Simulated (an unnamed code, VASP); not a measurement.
## One calculation of NaPS, two programs

File INCAR:

```
SYSTEM = NaPS
ALGO     = Normal         ! electronic algorithm
EDIFF    = 1E-7           ! SCF threshold, eV
EDIFFG   = -0.04          ! ionic threshold
ENCUT    = 600            ! plane-wave cutoff, eV
GGA      = PE             ! functional
IBRION   = 2              ! ionic algorithm
ISIF     = 3              ! what is computed and relaxed
ISMEAR   = 0              ! smearing method
LASPH    = .True.         ! aspherical terms in the spheres
LCHARG   = .False.        ! write CHGCAR
LREAL    = .False.        ! projectors in reciprocal space
LWAVE    = .False.        ! write WAVECAR
NELM     = 100            ! most SCF steps
NSW      = 90             ! ionic steps
PREC     = Accurate       ! precision mode
SIGMA    = 0.1            ! smearing width, eV
```

Contents of KPOINTS:

```
k-points
0
Gamma
  4 4 4
  0 0 0
```

POSCAR

```
NaPS
1.0
    4.7471111200      0.0000000000      0.0000000000
    0.0000000000      4.7471111200      0.0000000000
    0.0000000000      0.0000000000      6.7134289300
Na P S
2 2 2
Direct
    0.0000000000      0.5000000000      0.0000000000
    0.5000000000      0.0000000000      0.5000000000
    0.0000000000      0.0000000000      0.7500000000
    0.0000000000      0.0000000000      0.2500000000
    0.5000000000      0.5000000000      0.2500000000
    0.5000000000      0.5000000000      0.7500000000
```

Input for the unnamed code:

```yaml
crystal:
  lattice:
    - [4.74711112, 0.0, 0.0]
    - [0.0, 4.74711112, 0.0]
    - [0.0, 0.0, 6.71342893]
  atoms:
    - { symbol: Na, position: [0.0, 0.5, 0.0] }
    - { symbol: Na, position: [0.5, 0.0, 0.5] }
    - { symbol: P, position: [0.0, 0.0, 0.75] }
    - { symbol: P, position: [0.0, 0.0, 0.25] }
    - { symbol: S, position: [0.5, 0.5, 0.25] }
    - { symbol: S, position: [0.5, 0.5, 0.75] }
basis:
  ecutwfc: 420
kpoints:
  mp_grid: { grid: [4, 4, 4] }
hamiltonian:
  xc: pbe
scf:
  occupations: { method: gaussian, width: 0.1 }
  lower_state_search: "off"
output:
  forces: true
  stress: true
  eigenvalues: true
relax:
  adjacent_minimum: "off"
  f_tol: 0.04
  max_steps: 70
  cell: { stress_tol: 0.4 }
```

Alike in both runs: task relaxation of cell and atoms; functional PBE; k mesh 4 × 4 × 4; occupations gaussian, width 0.1 eV; no spin polarisation.

```csv
,VASP,unnamed code
version,VASP 6.6.1,unnamed code
potentials or method,"VASP PAW PBE potentials, release 64 (Na_pv, P, S), cutoff 600 eV","scalar-relativistic, plane waves, PAW"
valence electrons in the cell,36,40
```

|  | VASP | unnamed code | unnamed code less VASP |
| --- | --- | --- | --- |
| gap on the k mesh at the Fermi level, each at its own relaxed structure (eV) | none | none | - |
| relaxed volume (Å³/atom) | 20.03 | 20.10 | +0.073 |
| relaxed cell length with the largest relative difference (Å) | 3.571 | 3.580 | +0.0092 |

A gap of «none» marks a metal or a gap that the smearing closes. VASP's potentials hold 36 valence electrons a cell and the unnamed code's 40, so a difference there can come from the potentials and not from the codes.

Noted on VASP's run: the volume moved by over 15 %.

Run times:

|  | unnamed code | VASP |
| --- | --- | --- |
| wall time | 117 s | not given |
| run on | 1 thread | 1 core |
| processor | Arm Neoverse N1 | AMD EPYC 9R45 (Zen 5) |
| launch command | `dft run input.yaml --threads 1 --pin off --max-ram 2048MiB --backend cpu --events-out ev --progress --plain --runs-dir out` | `mpirun -np 1 vasp_std > vasp.out` |

Each time is that of a single run on a shared host, so it is rough. The unnamed code's time covers its whole relaxation, of 14 steps. The unnamed code was a development build.

A second look at the settings:

There is a warning in the output of the VASP run above:

```
Your highest band is occupied at some k-points! Unless you are
performing a calculation for an insulator or semiconductor, without
unoccupied bands, you have included TOO FEW BANDS!! Please increase
the parameter NBANDS in file INCAR to ensure that the highest band
is unoccupied at all k-points. It is always recommended to include
a few unoccupied bands to accelerate the convergence of
molecular-dynamics runs (even for insulators or semiconductors),
since the presence of unoccupied bands improves wavefunction
prediction and helps to suppress 'band-crossings'.
```

With 22 bands the highest one wasn't always empty. A run without an empty band can't tell whether further states should be occupied, and if they should, its results are off.

The run was repeated with this line in the INCAR, and nothing else changed:

```
NBANDS = 31
```

The warning no longer appears.

|  | first run | second run |
| --- | --- | --- |
| relaxed volume per atom (Å³) | 20.03 | 20.03 |
| relaxed length of the first cell vector (Å) | 3.571 | 3.571 |

Here the values hardly move, which could only be known by checking.

Both runs used VASP 6.6.1, the later one in a build with local bug fixes.
